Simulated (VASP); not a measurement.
# Ti2OsPt5: accuracy against cost in the smearing and plane-wave cutoff, part 5 of 5

Aim: find what the smearing and plane-wave cutoff change for Ti2OsPt5, and what they cost. The series runs use PBE, on a cell relaxed with PBE. The cell is invented: it takes the structure of COD entry 1539263, TiPt3 (space group 221 there), with some of its atoms replaced by other elements, volume scaled by an estimate. It may not be a known or stable phase.

VASP 6.6.1; PBE; plane waves and PAW (Pt, Os, Ti_sv); invented cell.

So far. Step 17 (Plane-wave cutoff: ENCUT = 250): Against the run before the energy moves by -45.43 meV an atom and the pressure by +18.61 GPa, after 16 cycles in 50 s. The relaxed cell has a = 5.509, c = 7.975 Å (conventional setting).

## 18. Plane-wave cutoff: ENCUT = 270

Contents of INCAR:

```
SYSTEM = Ti2OsPt5
PREC = Accurate
ENCUT = 270
EDIFF = 1E-06
NELM = 100
ISMEAR = -1
SIGMA = 0.05
LREAL = .FALSE.
ALGO = Normal
GGA = PE
LORBIT = 11
LWAVE = .FALSE.
LCHARG = .FALSE.
KPAR = 4
ISIF = 2
```

Contents of POSCAR:

```
Ti2OsPt5
1.0
   -2.7545222433      2.7545222433      3.9876287078
    2.7545222433     -2.7545222433      3.9876287078
    2.7545222433      2.7545222433     -3.9876287078
Pt Os Ti
5 1 2
Direct
    0.5000000000      0.5000000000      0.0000000000
    0.0000000000      0.5000000000      0.0000000000
    0.5000000000      0.0000000000      0.0000000000
    0.5000000000      0.5000000000      0.5000000000
    0.0000000000      0.0000000000      0.5000000000
    0.0000000000      0.0000000000      0.0000000000
    0.0000000000      0.5000000000      0.5000000000
    0.5000000000      0.0000000000      0.5000000000
```

Contents of KPOINTS:

```
Automatic mesh
0
Gamma
7 7 7
0 0 0
```

The projector-augmented-wave data sets are Pt, Os and Ti_sv (PBE family, release 64).

Run with:

```
$ mpirun -np 4 vasp_std
```

Output:

```text
[... set-up lines as in an earlier step ...]
 entering main loop
       N       E                     dE             d eps       ncg     rms          rms(c)
DAV:   1     0.593890623443E+03    0.59389E+03   -0.27326E+04  4128   0.115E+03
DAV:   2     0.292657843147E+01   -0.59096E+03   -0.56068E+03  4216   0.366E+02
DAV:   3    -0.650549360569E+02   -0.67982E+02   -0.65777E+02  6532   0.112E+02
DAV:   4    -0.695962010382E+02   -0.45413E+01   -0.45176E+01  5592   0.257E+01
[...]
DAV:  14    -0.632781188540E+02    0.72723E-04   -0.75858E-04  5850   0.116E-01    0.249E-02
DAV:  15    -0.632781182349E+02    0.61911E-06   -0.22216E-05  4925   0.236E-02    0.189E-02
DAV:  16    -0.632781175753E+02    0.65956E-06   -0.57885E-06  4398   0.122E-02
   1 F= -.63278118E+02 E0= -.63260090E+02  d E =-.360543E-01
```

Elapsed: 50 s, on 4 MPI ranks of Intel Xeon Platinum 8488C (Sapphire Rapids), shared host; peak memory 0.87 GiB; 3.3 min of CPU time.

From OUTCAR (step 18):

```text
  Total       -0.2503473     -0.2503473     -0.1611785      0.0000000     -0.0000000      0.0000000
  in kB       -3.3142574     -3.3142574     -2.1337843      0.0000000     -0.0000000      0.0000000
  external PRESSURE =      -2.9207663 kB  Pullay stress =       0.0000000 kB

 POSITION                                       TOTAL-FORCE (eV/Angst)
 -----------------------------------------------------------------------------------
      0.00000      0.00000      3.98763        -0.000000      0.000000      0.000000
      1.37726     -1.37726      1.99381         0.000000     -0.000000      0.000000
     -1.37726      1.37726      1.99381        -0.000000      0.000000      0.000000
      1.37726      1.37726      1.99381         0.000000     -0.000000      0.000000
      1.37726      1.37726     -1.99381         0.000000      0.000000      0.000000
      0.00000      0.00000      0.00000        -0.000000      0.000000      0.000000
      2.75452      0.00000      0.00000        -0.000000     -0.000000     -0.000000
      0.00000      2.75452      0.00000        -0.000000      0.000000     -0.000000
 -----------------------------------------------------------------------------------
    total drift:                                0.000000     -0.000000      0.000000

  FREE ENERGIE OF THE ION-ELECTRON SYSTEM (eV)
  ---------------------------------------------------
  free  energy   TOTEN  =       -63.2781175753 eV

  energy  without entropy=      -63.2420632888  energy(sigma->0) =      -63.26009043

[... 1 part as in an earlier step ...]

[... 2 further parts left out ...]
[key lines of the parts left out:]
E-fermi :  10.7109
```

Against the run before the energy moves by -1.97 meV an atom and the pressure by +1.07 GPa, after 16 cycles in 50 s.

## 19. Plane-wave cutoff: ENCUT = 320

Changes to INCAR since step 18:

```diff
@@ -2,3 +2,3 @@
 PREC = Accurate
-ENCUT = 270
+ENCUT = 320
 EDIFF = 1E-06
```

POSCAR is that of step 18.

KPOINTS is that of step 18.

Run with:

```
$ mpirun -np 4 vasp_std
```

Output:

```text
[... set-up lines as in an earlier step ...]
 entering main loop
       N       E                     dE             d eps       ncg     rms          rms(c)
DAV:   1     0.670737475624E+03    0.67074E+03   -0.29979E+04  4056   0.130E+03
DAV:   2     0.124900969722E+02   -0.65825E+03   -0.62666E+03  4171   0.405E+02
DAV:   3    -0.640441331828E+02   -0.76534E+02   -0.73759E+02  6462   0.124E+02
DAV:   4    -0.695422102866E+02   -0.54981E+01   -0.54551E+01  5584   0.300E+01
[...]
DAV:  15    -0.632537371013E+02    0.78788E-05   -0.78476E-05  5611   0.495E-02    0.104E-02
DAV:  16    -0.632537360029E+02    0.10984E-05   -0.63644E-06  4508   0.148E-02    0.420E-03
DAV:  17    -0.632537356241E+02    0.37879E-06   -0.11233E-06  3084   0.805E-03
   1 F= -.63253736E+02 E0= -.63235731E+02  d E =-.360090E-01
```

Run time: 62 s. Hardware: 4 MPI ranks; peak memory 1.1 GiB.

OUTCAR, selected parts (step 19):

```text
  Total       -0.4588473     -0.4588473     -0.4066622      0.0000000      0.0000000      0.0000000
  in kB       -6.0745127     -6.0745127     -5.3836537      0.0000000      0.0000000      0.0000000
  external PRESSURE =      -5.8442264 kB  Pullay stress =       0.0000000 kB

 POSITION                                       TOTAL-FORCE (eV/Angst)
 -----------------------------------------------------------------------------------
      0.00000      0.00000      3.98763         0.000000      0.000000     -0.000000
      1.37726     -1.37726      1.99381         0.000000      0.000000      0.000000
     -1.37726      1.37726      1.99381        -0.000000     -0.000000     -0.000000
      1.37726      1.37726      1.99381         0.000000      0.000000     -0.000000
      1.37726      1.37726     -1.99381        -0.000000     -0.000000     -0.000000
      0.00000      0.00000      0.00000         0.000000      0.000000     -0.000000
      2.75452      0.00000      0.00000        -0.000000      0.000000      0.000000
      0.00000      2.75452      0.00000         0.000000     -0.000000     -0.000000
 -----------------------------------------------------------------------------------
    total drift:                                0.000000      0.000000     -0.000000

  FREE ENERGIE OF THE ION-ELECTRON SYSTEM (eV)
  ---------------------------------------------------
  free  energy   TOTEN  =       -63.2537356241 eV

  energy  without entropy=      -63.2177266614  energy(sigma->0) =      -63.23573114

[... 1 part as in an earlier step ...]

[... 2 further parts left out ...]
[key lines of the parts left out:]
E-fermi :  10.7087
```

Against the run before the energy moves by +3.04 meV an atom and the pressure by -0.29 GPa, after 17 cycles in 62 s.

## 20. Plane-wave cutoff: ENCUT = 360

Changes to INCAR since step 19:

```diff
@@ -2,3 +2,3 @@
 PREC = Accurate
-ENCUT = 320
+ENCUT = 360
 EDIFF = 1E-06
```

POSCAR is that of step 19.

KPOINTS is that of step 19.

Run with:

```
$ mpirun -np 4 vasp_std
```

Output:

```text
[... set-up lines as in an earlier step ...]
 entering main loop
       N       E                     dE             d eps       ncg     rms          rms(c)
DAV:   1     0.722003814268E+03    0.72200E+03   -0.32082E+04  4032   0.141E+03
DAV:   2     0.200393563084E+02   -0.70196E+03   -0.67033E+03  4150   0.431E+02
DAV:   3    -0.633044721004E+02   -0.83344E+02   -0.79830E+02  6500   0.132E+02
DAV:   4    -0.695088046582E+02   -0.62043E+01   -0.61566E+01  5616   0.324E+01
[...]
DAV:  15    -0.632512970876E+02    0.70676E-05   -0.89633E-05  5686   0.548E-02    0.120E-02
DAV:  16    -0.632512958628E+02    0.12248E-05   -0.95796E-06  4979   0.176E-02    0.327E-03
DAV:  17    -0.632512955154E+02    0.34736E-06   -0.75288E-07  2967   0.700E-03
   1 F= -.63251296E+02 E0= -.63233299E+02  d E =-.359923E-01
```

The job ended after 71 s (4 MPI ranks; peak memory 1.1 GiB).

OUTCAR, selected parts (step 20):

```text
  Total       -0.3115803     -0.3115803     -0.2557707      0.0000000      0.0000000      0.0000000
  in kB       -4.1248990     -4.1248990     -3.3860559      0.0000000      0.0000000      0.0000000
  external PRESSURE =      -3.8786180 kB  Pullay stress =       0.0000000 kB

 POSITION                                       TOTAL-FORCE (eV/Angst)
 -----------------------------------------------------------------------------------
      0.00000      0.00000      3.98763         0.000000     -0.000000      0.000000
      1.37726     -1.37726      1.99381        -0.000000     -0.000000      0.000000
     -1.37726      1.37726      1.99381         0.000000     -0.000000      0.000000
      1.37726      1.37726      1.99381        -0.000000     -0.000000      0.000000
      1.37726      1.37726     -1.99381         0.000000      0.000000      0.000000
      0.00000      0.00000      0.00000        -0.000000      0.000000      0.000000
      2.75452      0.00000      0.00000         0.000000     -0.000000     -0.000000
      0.00000      2.75452      0.00000        -0.000000      0.000000     -0.000000
 -----------------------------------------------------------------------------------
    total drift:                                0.000000      0.000000     -0.000000

  FREE ENERGIE OF THE ION-ELECTRON SYSTEM (eV)
  ---------------------------------------------------
  free  energy   TOTEN  =       -63.2512955154 eV

  energy  without entropy=      -63.2153032181  energy(sigma->0) =      -63.23329937

[... 1 part as in an earlier step ...]

[... 2 further parts left out ...]
[key lines of the parts left out:]
E-fermi :  10.7060
```

Against the run before the energy moves by +0.30 meV an atom and the pressure by +0.20 GPa, after 17 cycles in 71 s.

## 21. Plane-wave cutoff: ENCUT = 440

Changes to INCAR since step 20:

```diff
@@ -2,3 +2,3 @@
 PREC = Accurate
-ENCUT = 360
+ENCUT = 440
 EDIFF = 1E-06
```

POSCAR is that of step 20.

KPOINTS is that of step 20.

Run with:

```
$ mpirun -np 4 vasp_std
```

Output:

```text
[... set-up lines as in an earlier step ...]
 entering main loop
       N       E                     dE             d eps       ncg     rms          rms(c)
DAV:   1     0.803533046982E+03    0.80353E+03   -0.36326E+04  4024   0.162E+03
DAV:   2     0.292330346716E+02   -0.77430E+03   -0.74097E+03  4101   0.474E+02
DAV:   3    -0.624679299568E+02   -0.91701E+02   -0.87510E+02  6421   0.141E+02
DAV:   4    -0.694915192441E+02   -0.70236E+01   -0.69568E+01  5784   0.353E+01
[...]
DAV:  15    -0.632733689179E+02   -0.12782E-05   -0.61923E-05  5751   0.463E-02    0.149E-02
DAV:  16    -0.632733658639E+02    0.30540E-05   -0.13087E-05  5339   0.212E-02    0.353E-03
DAV:  17    -0.632733654164E+02    0.44744E-06   -0.79494E-07  2943   0.721E-03
   1 F= -.63273365E+02 E0= -.63255360E+02  d E =-.360105E-01
```

It took 1.9 min on 4 MPI ranks; peak memory 1.4 GiB.

From OUTCAR (step 21):

```text
  Total        0.0941986      0.0941986      0.1496430      0.0000000      0.0000000      0.0000000
  in kB        1.2470612      1.2470612      1.9810700      0.0000000      0.0000000      0.0000000
  external PRESSURE =       1.4917308 kB  Pullay stress =       0.0000000 kB

 POSITION                                       TOTAL-FORCE (eV/Angst)
 -----------------------------------------------------------------------------------
      0.00000      0.00000      3.98763        -0.000000      0.000000     -0.000000
      1.37726     -1.37726      1.99381         0.000000     -0.000000      0.000000
     -1.37726      1.37726      1.99381        -0.000000     -0.000000      0.000000
      1.37726      1.37726      1.99381        -0.000000     -0.000000      0.000000
      1.37726      1.37726     -1.99381         0.000000     -0.000000      0.000000
      0.00000      0.00000      0.00000        -0.000000     -0.000000      0.000000
      2.75452      0.00000      0.00000        -0.000000     -0.000000      0.000000
      0.00000      2.75452      0.00000        -0.000000     -0.000000      0.000000
 -----------------------------------------------------------------------------------
    total drift:                                0.000000     -0.000000      0.000000

  FREE ENERGIE OF THE ION-ELECTRON SYSTEM (eV)
  ---------------------------------------------------
  free  energy   TOTEN  =       -63.2733654164 eV

  energy  without entropy=      -63.2373549576  energy(sigma->0) =      -63.25536019

[... 1 part as in an earlier step ...]

[... 2 further parts left out ...]
[key lines of the parts left out:]
E-fermi :  10.7028
```

Against the run before the energy moves by -2.76 meV an atom and the pressure by +0.54 GPa, after 17 cycles in 1.9 min.

## 22. Plane-wave cutoff: ENCUT = 550

Changes to INCAR since step 21:

```diff
@@ -2,3 +2,3 @@
 PREC = Accurate
-ENCUT = 440
+ENCUT = 550
 EDIFF = 1E-06
```

POSCAR is that of step 21.

KPOINTS is that of step 21.

Run with:

```
$ mpirun -np 4 vasp_std
```

Output:

```text
[... set-up lines as in an earlier step ...]
 entering main loop
       N       E                     dE             d eps       ncg     rms          rms(c)
DAV:   1     0.908225411219E+03    0.90823E+03   -0.41461E+04  3968   0.190E+03
DAV:   2     0.469835609054E+02   -0.86124E+03   -0.82957E+03  3998   0.530E+02
DAV:   3    -0.606624227189E+02   -0.10765E+03   -0.10138E+03  6220   0.157E+02
DAV:   4    -0.694513995427E+02   -0.87890E+01   -0.86543E+01  5927   0.412E+01
[...]
DAV:  14    -0.632791226801E+02    0.81416E-05   -0.30688E-04  5651   0.905E-02    0.154E-02
DAV:  15    -0.632791258230E+02   -0.31429E-05   -0.27763E-05  5854   0.294E-02    0.108E-02
DAV:  16    -0.632791262824E+02   -0.45942E-06   -0.27194E-06  3991   0.856E-03
   1 F= -.63279126E+02 E0= -.63261118E+02  d E =-.360169E-01
```

Wall time 2.5 min (4 MPI ranks); peak memory 1.9 GiB.

OUTCAR, selected parts (step 22):

```text
  Total        0.0917033      0.0917033      0.1451801      0.0000000      0.0000000      0.0000000
  in kB        1.2140273      1.2140273      1.9219863      0.0000000      0.0000000      0.0000000
  external PRESSURE =       1.4500137 kB  Pullay stress =       0.0000000 kB

 POSITION                                       TOTAL-FORCE (eV/Angst)
 -----------------------------------------------------------------------------------
      0.00000      0.00000      3.98763         0.000000     -0.000000     -0.000000
      1.37726     -1.37726      1.99381        -0.000000      0.000000     -0.000000
     -1.37726      1.37726      1.99381        -0.000000      0.000000      0.000000
      1.37726      1.37726      1.99381        -0.000000      0.000000     -0.000000
      1.37726      1.37726     -1.99381        -0.000000      0.000000      0.000000
      0.00000      0.00000      0.00000        -0.000000      0.000000      0.000000
      2.75452      0.00000      0.00000        -0.000000      0.000000     -0.000000
      0.00000      2.75452      0.00000         0.000000     -0.000000      0.000000
 -----------------------------------------------------------------------------------
    total drift:                                0.000000     -0.000000      0.000000

  FREE ENERGIE OF THE ION-ELECTRON SYSTEM (eV)
  ---------------------------------------------------
  free  energy   TOTEN  =       -63.2791262824 eV

  energy  without entropy=      -63.2431093673  energy(sigma->0) =      -63.26111782

[... 1 part as in an earlier step ...]

[... 2 further parts left out ...]
[key lines of the parts left out:]
E-fermi :  10.7024
```

Against the run before the energy moves by -0.72 meV an atom while the pressure stays within 0.01 GPa, after 16 cycles in 2.5 min.

## 23. The plane-wave cutoff series as a table

This step: convergence of PBE results with the cutoff; plane waves and PAW; invented cell (VASP 6.6.1).

This step runs nothing: it gathers the runs above.

Differences are taken from the run with ENCUT = 550. Results of the series, by row:

```csv
setting,status,energy less the reference (meV/atom),pressure (GPa),SCF cycles,wall time (s)
ENCUT = 160,converged,381.2,-155.9,17,19.4
ENCUT = 210,converged,47.53,-19.98,16,40
ENCUT = 250,converged,2.099,-1.367,16,50
ENCUT = 270,converged,0.1284,-0.2921,16,50
ENCUT = 320,converged,3.173,-0.5844,17,62
ENCUT = 360,converged,3.477,-0.3879,17,71
ENCUT = 440,converged,0.7197,0.1492,17,114
ENCUT = 550,converged,0,0.145,16,153
```

## 24. Summary of results

```json
{"spread of the pressure over the smearing": "4.87 GPa", "spread of the energy over the smearing": "29.8 meV/atom", "plane-wave cutoff from which the energy stays within 10 meV/atom of the reference": "ENCUT = 250", "plane-wave cutoff from which the energy stays within 1 meV/atom of the reference": "ENCUT = 440", "plane-wave cutoff from which the pressure stays within 0.2 GPa of the reference": "ENCUT = 440", "spread of the pressure over the plane-wave cutoff": "156 GPa", "spread of the energy over the plane-wave cutoff": "381 meV/atom"}
```

**Reading.** The usual rule keeps the entropy term T·S under 1 meV an atom, which holds up to a width of 0.01 eV for Fermi-Dirac and 0.2 eV for first-order Methfessel-Paxton. That rule is made for Methfessel-Paxton; with the other schemes the zero-width estimate is the energy to use. Farthest in energy from the narrowest smearing lies ISMEAR = -1, SIGMA = 0.5 (+27.9 meV an atom, +4.72 GPa). On a fixed mesh a narrow width is not the exact answer for a metal: it samples the Fermi surface more noisily. From ENCUT = 440 on, the energy stays within 1 meV an atom of the reference, at 75 % of its time. The pressure holds within 0.2 GPa from ENCUT = 440 on. These cutoffs are 0.6 to 2 times the default of the data sets, about 270 eV; at the default the run is off by +0.1 meV an atom, -0.44 GPa, and at 1.3 times by +3.5 meV an atom, -0.53 GPa. Energy differences between like cells converge faster than these totals. Differences are taken from the run with ENCUT = 550, which is itself not the exact limit. Forces vanish by symmetry in this cell, so the series can't test them. The runs at ENCUT = 160; ENCUT = 210 are over 30 meV an atom or 2 GPa off and describe the material poorly.

## Correction: too few bands and LASPH was left off

The run discussed here is from an earlier part, so its input isn't shown above.

The log of the single point of Ti2OsPt5 at PBE with SIGMA = 0.5 and ISMEAR = -1 has this warning:

```text
 -----------------------------------------------------------------------------
|                                                                             |
|           W    W    AA    RRRRR   N    N  II  N    N   GGGG   !!!           |
|           W    W   A  A   R    R  NN   N  II  NN   N  G    G  !!!           |
|           W    W  A    A  R    R  N N  N  II  N N  N  G       !!!           |
|           W WW W  AAAAAA  RRRRR   N  N N  II  N  N N  G  GGG   !            |
|           WW  WW  A    A  R   R   N   NN  II  N   NN  G    G                |
|           W    W  A    A  R    R  N    N  II  N    N   GGGG   !!!           |
|                                                                             |
|     Your highest band is occupied at some k-points! Unless you are          |
|     performing a calculation for an insulator or semiconductor, without     |
|     unoccupied bands, you have included TOO FEW BANDS!! Please increase     |
|     the parameter NBANDS in file INCAR to ensure that the highest band      |
|     is unoccupied at all k-points. It is always recommended to include      |
|     a few unoccupied bands to accelerate the convergence of                 |
|     molecular-dynamics runs (even for insulators or semiconductors),        |
|     since the presence of unoccupied bands improves wavefunction            |
|     prediction and helps to suppress 'band-crossings'.                      |
|                                                                             |
 -----------------------------------------------------------------------------
```

With 49 bands, the top one's occupation isn't zero at some k points. With no empty band above it, the run can't tell whether further states should be occupied. If they should, the Fermi level and all that follows from it are off.

The input of the same run doesn't set LASPH, which is off by default. Inside the PAW spheres, exchange and correlation then miss part of what the density's non-spherical shape contributes. That usually matters most for d and f shells, such as those of Pt, Os and Ti, and VASP doesn't warn of it.

The rerun has more bands and turns LASPH on. Changes to INCAR:

```diff
+NBANDS = 80
+LASPH = .TRUE.
```

Before and after:

| run | bands | LASPH | pressure (GPa) | wall time |
| --- | --- | --- | --- | --- |
| first run | 49 | off | 4.72 | 2.7 min |
| the same again | 49 | off | 4.72 | 86 s |
| test | 64 | on | 4.98 | 54 s |
| rerun | 80 | on | 4.99 | 60 s |

The last step of the series changes these results by at most 0.01 GPa, which is about how well the rerun is converged in these settings. The warning on the bands is gone from the rerun's log. The first run was on 4 MPI ranks of Intel Xeon Platinum 8488C (Sapphire Rapids), shared host. The new runs used another build of VASP 6.6.1, on 4 MPI ranks of AMD EPYC (Zen 4) in a virtual machine, shared host.

These results rest on several runs, and are worked out again from their reruns, with all of each rerun's changes:

| result | first | from the reruns | change |
| --- | --- | --- | --- |
| energy less the reference, ISMEAR = -1, SIGMA = 0.5 (meV/atom) | 27.9 | 35.0 | +7.2 |

With all the reruns' changes together, the energy less the reference, ISMEAR = -1, SIGMA = 0.5 comes to 35.0 meV/atom in place of 27.9. These values supersede the first ones. Other numbers and conclusions that rest on the first run may be off too.

[Lines on the potential files, build, host, timing and source positions are cut from VASP's logs without a mark.]

[Logs are printed without paths, hosts, clocks, repeated set-up lines and the standing remarks that a program may print on its own settings, such as how far it seeks lower states.]

[Hosts, paths, dates, database ids (printed as entryN), source tags and the programs' standing remarks are cut or masked in the printed files.]

[In band tables of VASP the shares of atoms and orbitals are scaled to a sum of 1 inside the atoms' spheres.]
